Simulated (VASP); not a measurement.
Crystal: Ce.

```
Ce
1.0
     0.00000    2.37746    2.37746
     2.37746    0.00000    2.37746
     2.37746    2.37746    0.00000
Ce
1
Direct
  0.00000 0.00000 0.00000
```

Base run:

```yaml
Program: VASP 6.6.1
Functional: PBE
Potentials_or_basis: VASP PAW PBE potentials, release 64 (Ce)
Cutoff: 500 eV
k_mesh: 11 × 11 × 11
Occupations: methfessel-paxton, width 0.2 eV
Spin: no spin polarisation
```

Its results: band gap on the k mesh zero (band 6 reaches 9.42 eV, above the bottom of band 7 at 9.10 eV); pressure -0.5 GPa.

Problem. After a change of settings the same cell gave: band gap on the k mesh zero (band 6 reaches 9.85 eV, above the bottom of band 7 at 9.30 eV); pressure 5.9 GPa. Which change was it?
A. cutoff from 500 eV to 520 eV; k mesh from 11 × 11 × 11 to 15 × 15 × 15; occupations from methfessel-paxton, width 0.2 eV to fermi-dirac, width 0.1 eV
B. occupations from methfessel-paxton, width 0.2 eV to gaussian, width 1 eV
C. occupations from methfessel-paxton, width 0.2 eV to methfessel-paxton, width 0.6 eV
D. cutoff from 500 eV to 520 eV; k mesh from 11 × 11 × 11 to 6 × 6 × 6; occupations from methfessel-paxton, width 0.2 eV to fermi-dirac, width 0.1 eV

Solution. B.

Caveats: spin-orbit coupling is left out, which moves the levels of the heavy elements.

Cost: 12 timed runs behind this (PBE single point) took 5.7 to 51 s of wall time each (median 31 s), on one MPI rank of Intel Xeon 6975P-C or Intel Xeon Platinum 8375C (Ice Lake). Launch command: `mpirun -np 1 vasp_std > vasp.out`. The hosts were shared with other jobs.

Follow-up:

There is a warning in the output of one of the VASP runs behind these results (Ce, PBE, 11×11×11 mesh):

```
Your highest band is occupied at some k-points! Unless you are
performing a calculation for an insulator or semiconductor, without
unoccupied bands, you have included TOO FEW BANDS!! Please increase
the parameter NBANDS in file INCAR to ensure that the highest band
is unoccupied at all k-points. It is always recommended to include
a few unoccupied bands to accelerate the convergence of
molecular-dynamics runs (even for insulators or semiconductors),
since the presence of unoccupied bands improves wavefunction
prediction and helps to suppress 'band-crossings'.
```

With 12 bands the highest one wasn't always empty. A run without an empty band can't tell whether further states should be occupied, and if they should, its results are off.

So the calculation was run again with this line in the INCAR, and nothing else changed:

```
NBANDS = 18
```

The warning no longer appears.

|  | first run | second run |
| --- | --- | --- |
| energy per atom, σ → 0 (eV) | -5.9507 | -5.9441 |
| pressure (GPa) | 5.94 | 6.24 |

With the change the energy per atom rises by 0.0066 eV and the pressure rises by 0.30 GPa. As far as this setting goes, the second run's values are the better ones. The other settings and the input cell are as before, and weren't tested.

Both runs used VASP 6.6.1, the later one in a build with local bug fixes that don't change this comparison. The second took 17 s on one core of an Intel Xeon Platinum 8259CL, on a shared host.
